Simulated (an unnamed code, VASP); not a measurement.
# Cross-check of TeMoS between VASP and the unnamed code

Wanted: the spread between two codes on one cell, functional and k mesh. The cell is taken from a series of runs on this material, whose earlier steps may have relaxed, scaled, displaced or heated it; both programs get it as it stands.

Program: the unnamed code. Level of theory: plane waves, with VASP 6.6.1 beside it; PBEsol. Results are calculated unless marked as measured.

## 1. Starting point

The cell holds 3 atoms: 1 Mo, 1 S and 1 Te. Its edges and angles: a = 3.314 Å, b = 3.314 Å, c = 30.400 Å, α = 90.0°, β = 90.0°, γ = 120.0°. Vacuum lies along c.

Coordinates:

```xyz
3
Lattice="3.3143 0.0000 0.0000 -1.6572 2.8703 0.0000 0.0000 0.0000 30.4000" Properties=species:S:1:pos:R:3
Mo    0.0000    1.9135   10.1096
S     1.6572    0.9568   11.5782
Te    1.6572    0.9568    8.2122
```

## 2. VASP: zone-centre phonons, PBEsol, pair 1

Second derivatives magnify differences that forces hide, and they need a tight electronic threshold.

Lines of VASP's logs that name or quote its potential files are left out.

The input, INCAR:

```
SYSTEM = TeMoS
PREC = Accurate
ENCUT = 500
EDIFF = 1E-08
NELM = 120
ISMEAR = 0
SIGMA = 0.01
LREAL = .FALSE.
ALGO = Normal
GGA = PS
NBANDS = 19
LASPH = .TRUE.
LORBIT = 11
LWAVE = .FALSE.
LCHARG = .FALSE.
ISIF = 2
LDIPOL = .TRUE.
IDIPOL = 3
DIPOL = 0.5 0.5 0.328
LVHAR = .TRUE.
IBRION = 8
GGA_COMPAT = .FALSE.
EFERMI = MIDGAP
NELMDL = -8
KPAR = 2
```

The input, POSCAR:

```
TeMoS
1.0
    3.3143230745      0.0000000000      0.0000000000
   -1.6571615372      2.8702879788      0.0000000000
    0.0000000000      0.0000000000     30.4000000000
Mo S Te
1 1 1
Direct
    0.3333333333      0.6666666667      0.3325514139
    0.6666666667      0.3333333333      0.3808633990
    0.6666666667      0.3333333333      0.2701378187
```

The input, KPOINTS:

```
Automatic mesh
0
Gamma
9 9 1
0 0 0
```

PAW data sets: Mo_sv, S and Te (PBE family, release 64).

The run is started by

```
> mpirun -np 2 vasp_std
```

Numbers of over 12 decimals in the logs are rounded to 6 here.

The program printed:

```text
[banner, memory and clock lines left out]
running    2 mpi-ranks, on    1 nodes
 distrk:  each k-point on    1 cores,    2 groups
 distr:  one band on    1 cores,    1 groups

 POSCAR found type information on POSCAR MoS Te
 POSCAR found :  3 types and       3 ions
|                                                                             |
|               ----> ADVICE to this user running VASP <----                  |
|                                                                             |
|     You enforced a specific xc type in the INCAR file but a different       |
|     [... a line on the potential file left out ...]
|     I HOPE YOU KNOW WHAT YOU ARE DOING!                                     |
|                                                                             |

 LDA part: xc-table for (Slater+PW92), standard interpolation
 POSCAR, INCAR and KPOINTS ok, starting setup
 FFT: planning ... GRIDC
 FFT: planning ... GRID_SOFT
 FFT: planning ... GRID
 WAVECAR not read
 entering main loop
       N       E                     dE             d eps       ncg     rms          rms(c)
DAV:   1     0.137659217350E+03    0.13766E+03   -0.12181E+04   648   0.970E+02
DAV:   2    -0.112228851717E+02   -0.14888E+03   -0.14621E+03   661   0.207E+02
DAV:   3    -0.223343315006E+02   -0.11111E+02   -0.11057E+02   623   0.514E+01
DAV:   4    -0.225186007829E+02   -0.18427E+00   -0.18383E+00   699   0.698E+00
DAV:   5    -0.225198700194E+02   -0.12692E-02   -0.12690E-02   582   0.604E-01
DAV:   6    -0.225199133116E+02   -0.43292E-04   -0.43292E-04   689   0.918E-02
DAV:   7    -0.225199136896E+02   -0.37794E-06   -0.37786E-06   590   0.855E-03
DAV:   8    -0.225199137041E+02   -0.14517E-07   -0.14431E-07   705   0.112E-03    0.206E+01
DAV:   9    -0.215812745235E+02    0.93864E+00   -0.70850E+00   537   0.169E+01    0.789E+00
DAV:  10    -0.215132267775E+02    0.68048E-01   -0.40091E+00   529   0.107E+01    0.481E+00
DAV:  11    -0.213360243381E+02    0.17720E+00   -0.14160E+00   489   0.648E+00    0.172E+00
DAV:  12    -0.213246719132E+02    0.11352E-01   -0.71745E-02   522   0.157E+00    0.809E-01
DAV:  13    -0.213226550890E+02    0.20168E-02   -0.97503E-03   544   0.700E-01    0.475E-01
DAV:  14    -0.213218469632E+02    0.80813E-03   -0.34200E-03   574   0.312E-01    0.147E-01
[...]
DAV:  26    -0.213224562146E+02   -0.34397E-05   -0.80059E-08   467   0.940E-04    0.143E-03
DAV:  27    -0.213224580533E+02   -0.18387E-05   -0.38729E-08   445   0.826E-04    0.654E-04
DAV:  28    -0.213224588805E+02   -0.82713E-06   -0.86877E-09   448   0.306E-04    0.278E-04
DAV:  29    -0.213224593132E+02   -0.43269E-06   -0.37643E-09   429   0.175E-04    0.322E-04
DAV:  30    -0.213224594239E+02   -0.11075E-06    0.97423E-11   372   0.127E-04    0.700E-05
DAV:  31    -0.213224594930E+02   -0.69101E-07    0.28612E-10   380   0.760E-05    0.362E-05
DAV:  32    -0.213224595044E+02   -0.11353E-07    0.82323E-10   325   0.268E-05    0.159E-05
DAV:  33    -0.213224595120E+02   -0.76125E-08    0.86313E-10   297   0.195E-05
   1 F= -.21322460E+02 E0= -.21322460E+02  d E =0.000000E+00
 Linear response reoptimize wavefunctions to high precision
DAV:   1    -0.213224595135E+02   -0.14766E-08    0.86492E-10   345   0.102E-05
DAV:   2    -0.213224595135E+02    0.36380E-11    0.87320E-10   306   0.344E-06
 Linear response DOF=           6
 Linear response progress:
  Degree of freedom:   1/  6
       N       E                     dE             d eps       ncg     rms          rms(c)
RMM:   1    -0.774781286983E+00   -0.77478E+00    0.39495E+00  1678   0.210E+01
RMM:   2    -0.570491771951E+00    0.20429E+00   -0.30709E-01  2337   0.378E+00    0.167E-01
RMM:   3    -0.570220314700E+00    0.27146E-03   -0.75729E-03  3136   0.563E-01    0.899E-02
RMM:   4    -0.569310749959E+00    0.90956E-03   -0.63010E-04  3665   0.172E-01    0.322E-02
[...]
RMM:  21    -0.569279245676E+00   -0.24850E-07   -0.88655E-09  3435   0.648E-06    0.608E-07
RMM:  22    -0.569279236361E+00    0.93148E-08   -0.15716E-08  2319   0.446E-06    0.214E-07
 first order change of Fermi-energy  -0.43980E-03
 force on displaced ion       1 direction 1 : -16.717  -0.001   0.001
 Linear response progress:
  Degree of freedom:   2/  6
       N       E                     dE             d eps       ncg     rms          rms(c)
RMM:   1    -0.911622546301E+00   -0.91162E+00    0.42560E+00   519   0.206E+01
RMM:   2    -0.740882927405E+00    0.17074E+00   -0.30844E-01   748   0.354E+00    0.590E-01
RMM:   3    -0.721151784124E+00    0.19731E-01   -0.10336E-01   876   0.115E+00    0.470E-01
RMM:   4    -0.709801944122E+00    0.11350E-01   -0.10806E-02   738   0.536E-01    0.180E-01
RMM:   5    -0.709369073644E+00    0.43287E-03   -0.14025E-03   886   0.175E-01    0.107E-01
RMM:   6    -0.709375099891E+00   -0.60262E-05   -0.67120E-04   833   0.106E-01    0.615E-02
RMM:   7    -0.709542997442E+00   -0.16790E-03   -0.13206E-04   904   0.392E-02    0.335E-02
RMM:   8    -0.709788550158E+00   -0.24555E-03   -0.64667E-05   796   0.331E-02    0.103E-02
RMM:   9    -0.709875870355E+00   -0.87320E-04   -0.37679E-05   924   0.147E-02    0.755E-03
RMM:  10    -0.710072986118E+00   -0.19712E-03   -0.10698E-05   831   0.115E-02    0.375E-03
[...]
first order change of Fermi-energy   0.97413E+00
 force on displaced ion       1 direction 3 :  -0.000   0.000 -54.873
 Linear response progress:
  Degree of freedom:   3/  6
       N       E                     dE             d eps       ncg     rms          rms(c)
RMM:   1    -0.109936492714E+00   -0.10994E+00   -0.12662E-01  3903   0.176E+00
RMM:   2    -0.938331520529E-01    0.16103E-01   -0.13816E-02  2599   0.564E-01    0.131E-01
RMM:   3    -0.942055468836E-01   -0.37239E-03   -0.58624E-04  2630   0.132E-01    0.742E-02
RMM:   4    -0.944347205600E-01   -0.22917E-03   -0.74616E-05  2716   0.495E-02    0.149E-02
RMM:   5    -0.944268521751E-01    0.78684E-05   -0.45289E-06  2898   0.112E-02    0.627E-03
RMM:   6    -0.944069848502E-01    0.19867E-04   -0.59046E-07  2799   0.420E-03    0.203E-03
RMM:   7    -0.944161864082E-01   -0.92016E-05   -0.15017E-07  2648   0.155E-03    0.637E-04
RMM:   8    -0.944160540712E-01    0.13234E-06   -0.19343E-08  2844   0.469E-04    0.276E-04
RMM:   9    -0.944155892041E-01    0.46487E-06    0.16282E-08  2845   0.128E-04    0.106E-04
RMM:  10    -0.944149619210E-01    0.62728E-06    0.79173E-09  2721   0.893E-05    0.121E-05
RMM:  11    -0.944150394295E-01   -0.77509E-07   -0.20879E-08  3030   0.229E-05    0.580E-06
RMM:  12    -0.944150899466E-01   -0.50517E-07    0.41804E-09  2743   0.101E-05    0.160E-06
RMM:  13    -0.944150820006E-01    0.79460E-08    0.94929E-09  2716   0.407E-06    0.751E-07
 first order change of Fermi-energy   0.24051E-03
 force on displaced ion       2 direction 1 :  -9.166   0.000   0.000
 Linear response progress:
  Degree of freedom:   4/  6
       N       E                     dE             d eps       ncg     rms          rms(c)
RMM:   1    -0.190703124851E+00   -0.19070E+00   -0.21972E-01  1155   0.212E+00
RMM:   2    -0.148652419166E+00    0.42051E-01   -0.21974E-02   765   0.705E-01    0.403E-01
RMM:   3    -0.144766368001E+00    0.38861E-02   -0.23942E-02   815   0.533E-01    0.395E-01
[... 4 lines left out ...]
RMM:   8    -0.142224261941E+00   -0.11491E-03   -0.59871E-06   740   0.105E-02    0.366E-03
RMM:   9    -0.142258056667E+00   -0.33795E-04   -0.12094E-06   750   0.469E-03    0.217E-03
RMM:  10    -0.142318679513E+00   -0.60623E-04   -0.19247E-06   796   0.405E-03    0.105E-03
RMM:  11    -0.142338765790E+00   -0.20086E-04   -0.12922E-07   761   0.174E-03    0.789E-04
RMM:  12    -0.142356265743E+00   -0.17500E-04   -0.38568E-07   775   0.158E-03    0.357E-04
RMM:  13    -0.142359222520E+00   -0.29568E-05    0.10744E-06   815   0.106E-03    0.246E-04
RMM:  14    -0.142360052156E+00   -0.82964E-06    0.47169E-07   803   0.711E-04    0.147E-04
[...]
RMM:  19    -0.142355614263E+00    0.22684E-06    0.34327E-09   795   0.321E-05    0.474E-06
RMM:  20    -0.142355551425E+00    0.62838E-07   -0.54665E-09   772   0.187E-05    0.195E-06
RMM:  21    -0.142355568491E+00   -0.17066E-07    0.14916E-08   699   0.821E-06    0.118E-06
RMM:  22    -0.142355596078E+00   -0.27587E-07   -0.13316E-09   671   0.480E-06    0.941E-07
RMM:  23    -0.142355668111E+00   -0.72033E-07   -0.14103E-09   675   0.431E-06    0.141E-06
RMM:  24    -0.142355708411E+00   -0.40300E-07   -0.67686E-10   640   0.296E-06    0.362E-07
RMM:  25    -0.142355741647E+00   -0.33236E-07    0.21735E-09   599   0.279E-06    0.288E-07
RMM:  26    -0.142355741557E+00    0.90006E-10    0.13634E-09   466   0.222E-06    0.195E-07
 first order change of Fermi-energy  -0.12131E+01
 force on displaced ion       2 direction 3 :  -0.000   0.000  -8.883
 Linear response progress:
  Degree of freedom:   5/  6
       N       E                     dE             d eps       ncg     rms          rms(c)
RMM:   1    -0.369170142081E-01   -0.36917E-01   -0.20280E-02  3754   0.869E-01
RMM:   2    -0.338549124821E-01    0.30621E-02   -0.32798E-03  2665   0.263E-01    0.693E-02
RMM:   3    -0.338959718571E-01   -0.41059E-04   -0.20990E-04  2672   0.632E-02    0.390E-02
RMM:   4    -0.338993630623E-01   -0.33912E-05   -0.12251E-05  2747   0.196E-02    0.225E-02
RMM:   5    -0.339079628086E-01   -0.85997E-05   -0.45628E-06  2627   0.139E-02    0.264E-03
RMM:   6    -0.339017467303E-01    0.62161E-05   -0.44632E-07  2860   0.364E-03    0.630E-04
RMM:   7    -0.339005648553E-01    0.11819E-05   -0.73840E-08  2998   0.898E-04    0.558E-04
RMM:   8    -0.339001188915E-01    0.44596E-06    0.86126E-09  2806   0.243E-04    0.114E-04
RMM:   9    -0.339001255576E-01   -0.66661E-08    0.90579E-09  2702   0.116E-04    0.250E-05
 first order change of Fermi-energy  -0.56617E-04
 force on displaced ion       3 direction 1 :  -6.764  -0.000  -0.001
 Linear response progress:
  Degree of freedom:   6/  6
       N       E                     dE             d eps       ncg     rms          rms(c)
RMM:   1    -0.112591754616E+00   -0.11259E+00   -0.27336E-02  1138   0.161E+00
RMM:   2    -0.904302657420E-01    0.22161E-01   -0.13935E-02   789   0.548E-01    0.307E-01
RMM:   3    -0.863571929697E-01    0.40731E-02   -0.18339E-02   822   0.423E-01    0.230E-01
RMM:   4    -0.842280169251E-01    0.21292E-02   -0.15986E-03   706   0.191E-01    0.158E-01
RMM:   5    -0.841866412987E-01    0.41376E-04   -0.14681E-04   725   0.669E-02    0.104E-01
RMM:   6    -0.842874626816E-01   -0.10082E-03   -0.12216E-04   731   0.511E-02    0.521E-02
RMM:   7    -0.844201701835E-01   -0.13271E-03   -0.44887E-05   760   0.349E-02    0.798E-03
RMM:   8    -0.844788713019E-01   -0.58701E-04   -0.48083E-06   809   0.988E-03    0.516E-03
RMM:   9    -0.845711689218E-01   -0.92298E-04   -0.28394E-06   773   0.534E-03    0.259E-03
RMM:  10    -0.845882022797E-01   -0.17033E-04   -0.48776E-07   746   0.213E-03    0.173E-03
RMM:  11    -0.846347673294E-01   -0.46565E-04   -0.14464E-06   790   0.306E-03    0.115E-03
RMM:  12    -0.846426963702E-01   -0.79290E-05   -0.26333E-07   797   0.154E-03    0.404E-04
RMM:  13    -0.846525245101E-01   -0.98281E-05   -0.64600E-07   825   0.162E-03    0.247E-04
RMM:  14    -0.846525153136E-01    0.91965E-08   -0.51787E-08   850   0.507E-04    0.179E-04
 first order change of Fermi-energy  -0.14181E+01
 force on displaced ion       3 direction 3 :   0.000   0.000  -6.535
 Linear response finished
```

OUTCAR, selected parts (step 2):

```text
ion  position               nearest neighbor table
   1  0.333  0.667  0.333-   2 2.41   2 2.41   2 2.41   3 2.69   3 2.69   3 2.69
   2  0.667  0.333  0.381-   1 2.41   1 2.41   1 2.41
   3  0.667  0.333  0.270-   1 2.69   1 2.69   1 2.69

  LATTYP: Found a hexagonal cell.
 ALAT       =     3.3143230745
 C/A-ratio  =     9.1723103984

 Subroutine GETGRP returns: Found  6 space group operations
 (whereof  6 operations were pure point group operations)

The static configuration has the point symmetry C_3v.

 Found     12 irreducible k-points:

   k-points           NKPTS =     12   k-points in BZ     NKDIM =     12   number of bands    NBANDS=     19

   dimension x,y,z NGX =    24 NGY =   24 NGZ =  224
   dimension x,y,z NGXF=    48 NGYF=   48 NGZF=  448

   ENCUT  =  500.0 eV  36.75 Ry    6.06 a.u.   6.04  6.04 55.43*2*pi/ulx,y,z

   NELECT =      26.0000    total number of electrons

 k-points in reciprocal lattice and weights: Automatic mesh
   0.00000000  0.00000000  0.00000000       0.012
   0.11111111  0.00000000  0.00000000       0.074
   0.22222222  0.00000000  0.00000000       0.074
   0.33333333  0.00000000  0.00000000       0.074
   0.44444444  0.00000000  0.00000000       0.074
   0.11111111  0.11111111  0.00000000       0.074
   0.22222222  0.11111111  0.00000000       0.148
   0.33333333  0.11111111  0.00000000       0.148
   0.44444444  0.11111111  0.00000000       0.074
   0.22222222  0.22222222  0.00000000       0.074
   0.33333333  0.22222222  0.00000000       0.148
   0.33333333  0.33333333  0.00000000       0.025

 dipolmoment           0.000000      0.000000      0.073782 electrons x Angstroem

 average (electrostatic) potential at core
       1 -83.7427       2 -93.7337       3 -96.5534

  Total        0.0267486      0.0267486      0.0430572      0.0000000      0.0000000      0.0000000
  in kB        0.1481898      0.1481898      0.2385407      0.0000000      0.0000000      0.0000000
  external PRESSURE =       0.1783068 kB  Pullay stress =       0.0000000 kB

  energy-cutoff  :      500.00
  volume of cell :      289.20
      direct lattice vectors                 reciprocal lattice vectors
     3.314323074  0.000000000  0.000000000     0.301720737  0.174198549  0.000000000
    -1.657161537  2.870287979  0.000000000     0.000000000  0.348397097  0.000000000
     0.000000000  0.000000000 30.400000000     0.000000000  0.000000000  0.032894737

 POSITION                                       TOTAL-FORCE (eV/Angst)
 -----------------------------------------------------------------------------------
     -0.00000      1.91353     10.10956         0.000000      0.000000      0.023310
      1.65716      0.95676     11.57825         0.000000      0.000000      0.004316
      1.65716      0.95676      8.21219        -0.000000      0.000000     -0.027625
 -----------------------------------------------------------------------------------
    total drift:                                0.000000     -0.000000     -0.000556

 Eigenvectors and eigenvalues of the dynamical matrix
 ----------------------------------------------------

   1 f  =   13.353613 THz    83.903225 2PiTHz  445.428584 cm-1    55.226081 meV
             X         Y         Z           dx          dy          dz
     -0.000000  1.913525 10.109563     0.000000    0.000000    0.867576
      1.657162  0.956763 11.578247    -0.000000    0.000000   -0.494862
      1.657162  0.956763  8.212190     0.000000    0.000000   -0.049223

   2 f  =   10.087191 THz    63.379689 2PiTHz  336.472467 cm-1    41.717250 meV
             X         Y         Z           dx          dy          dz
     -0.000000  1.913525 10.109563     0.565605    0.190182   -0.000000
      1.657162  0.956763 11.578247    -0.752204   -0.252925    0.000000
      1.657162  0.956763  8.212190    -0.112711   -0.037899    0.000000

   3 f  =   10.087191 THz    63.379689 2PiTHz  336.472467 cm-1    41.717250 meV
             X         Y         Z           dx          dy          dz
     -0.000000  1.913525 10.109563    -0.190182    0.565605   -0.000000
      1.657162  0.956763 11.578247     0.252925   -0.752204   -0.000000
      1.657162  0.956763  8.212190     0.037899   -0.112711   -0.000000

   4 f  =    7.891986 THz    49.586808 2PiTHz  263.248304 cm-1    32.638615 meV
             X         Y         Z           dx          dy          dz
     -0.000000  1.913525 10.109563    -0.000000   -0.000000    0.358634
      1.657162  0.956763 11.578247     0.000000   -0.000000    0.691156
      1.657162  0.956763  8.212190    -0.000000    0.000000   -0.627444

   5 f  =    4.863179 THz    30.556257 2PiTHz  162.218201 cm-1    20.112485 meV
             X         Y         Z           dx          dy          dz
     -0.000000  1.913525 10.109563    -0.491306   -0.165205   -0.000000
      1.657162  0.956763 11.578247    -0.468539   -0.157549   -0.000000
      1.657162  0.956763  8.212190     0.661443    0.222414   -0.000000

   6 f  =    4.863179 THz    30.556257 2PiTHz  162.218201 cm-1    20.112485 meV
             X         Y         Z           dx          dy          dz
     -0.000000  1.913525 10.109563     0.165205   -0.491306    0.000000
      1.657162  0.956763 11.578247     0.157549   -0.468539    0.000000
      1.657162  0.956763  8.212190    -0.222414    0.661443    0.000000

   7 f/i=    0.005290 THz     0.033241 2PiTHz    0.176472 cm-1     0.021880 meV
             X         Y         Z           dx          dy          dz
     -0.000000  1.913525 10.109563    -0.364943    0.492000    0.000000
      1.657162  0.956763 11.578247    -0.211360    0.284946    0.000000
      1.657162  0.956763  8.212190    -0.420791    0.567291    0.000000

   8 f/i=    0.005290 THz     0.033241 2PiTHz    0.176472 cm-1     0.021880 meV
             X         Y         Z           dx          dy          dz
     -0.000000  1.913525 10.109563     0.492000    0.364943    0.000000
      1.657162  0.956763 11.578247     0.284946    0.211360    0.000000
      1.657162  0.956763  8.212190     0.567291    0.420791   -0.000000

   9 f/i=    4.537987 THz    28.513016 2PiTHz  151.370967 cm-1    18.767600 meV
             X         Y         Z           dx          dy          dz
     -0.000000  1.913525 10.109563     0.000000   -0.000000   -0.344519
      1.657162  0.956763 11.578247    -0.000000   -0.000000   -0.526702
      1.657162  0.956763  8.212190    -0.000000    0.000000   -0.777104

 ELASTIC MODULI CONTR FROM IONIC RELAXATION (kBar)
 Direction    XX          YY          ZZ          XY          YZ          ZX
 --------------------------------------------------------------------------------
 XX        -109.8568    -81.0494   -219.3089     -0.0000      5.6352      0.0000
 YY         -81.0494   -109.8568   -219.3089     -0.0000     -5.6352     -0.0000
 ZZ        -219.3089   -219.3089   -531.2995     -0.0000      0.0000     -0.0000
 XY          -0.0000     -0.0000     -0.0000    -14.4037     -0.0000      5.0189
 YZ           5.6352     -5.6352      0.0000     -0.0000   -245.0938     -0.0000
 ZX           0.0000     -0.0000     -0.0000      5.0189     -0.0000   -191.4507
 --------------------------------------------------------------------------------

 vacuum level on the upper side and lower side of the slab         3.540         2.136
```

This run has no spin polarisation, so a moment on Mo, if there is one, isn't seen. The gap is read on the k-mesh alone, so it is an upper bound where the band edges lie off the mesh. Energies printed during the response cycles are not total energies of the cell. The PAW data sets were made with PBE, which is usual practice but a small mismatch for other functionals.

## Going back: the dipole correction in a response run

The input of VASP's phonon run in step 2 combines linear response (IBRION = 8) with the dipole correction (LDIPOL). VASP doesn't warn of that, but in this version the combination can spoil the modes that move atoms along the normal. The modes show it: a free slab can be moved in any direction at no cost, so three of them must be zero, yet only two lie within 10 cm⁻¹ of zero.

The rerun leaves the dipole correction out. Changes to INCAR:

```diff
-LDIPOL = .TRUE.
-IDIPOL = 3
-DIPOL = 0.5 0.5 0.328
-LVHAR = .TRUE.
-KPAR = 2
+KPAR = 4
```

KPAR shares the k points among the ranks. The runs side by side:

| run | LDIPOL |
| --- | --- |
| first run | on |
| rerun | off |
| finite displacements | on |

The modes in cm⁻¹, with imaginary ones negative and each column sorted, so that a row need not be the same vibration throughout:

| no. | first run | rerun | finite displacements |
| --- | --- | --- | --- |
| 1 | -151.4 | -0.2 | -0.1 |
| 2 | -0.2 | -0.2 | -0.1 |
| 3 | -0.2 | 0.0 | 0.0 |
| 4 | 162.2 | 162.2 | 162.2 |
| 5 | 162.2 | 162.2 | 162.2 |
| 6 | 263.2 | 232.8 | 232.7 |
| 7 | 336.5 | 336.5 | 336.5 |
| 8 | 336.5 | 336.5 | 336.5 |
| 9 | 445.4 | 417.1 | 417.0 |

Finite displacements (IBRION = 6) are an independent check, and do work with the dipole correction. Row by row, the rerun and that check differ by at most 0.1 cm⁻¹. The first run was on 2 MPI ranks of Intel Xeon Platinum 8375C at 2.90GHz (Ice Lake), shared host. The new runs used another build of VASP 6.6.1, on 4 MPI ranks of AMD EPYC (Zen 4) in a virtual machine, shared host.

Row by row, the first run and the rerun differ most at no. 1 (-151.4 against -0.2 cm⁻¹), no. 6 (263.2 against 232.8 cm⁻¹) and no. 9 (445.4 against 417.1 cm⁻¹). These values supersede the first ones. Other numbers and conclusions above still rest on the first settings, and may be off too.

[end of part 1 of 3]

[Lines on the potential files, build, host, timing and source positions are cut from VASP's logs without a mark.]

[Logs are printed without paths, hosts, clocks, repeated set-up lines and the standing remarks that a program may print on its own settings, such as how far it seeks lower states.]

[Hosts, paths, dates, database ids (printed as entryN), source tags and the programs' standing remarks are cut or masked in the printed files.]

[VASP runs that did not converge can be left out without a line of their own.]
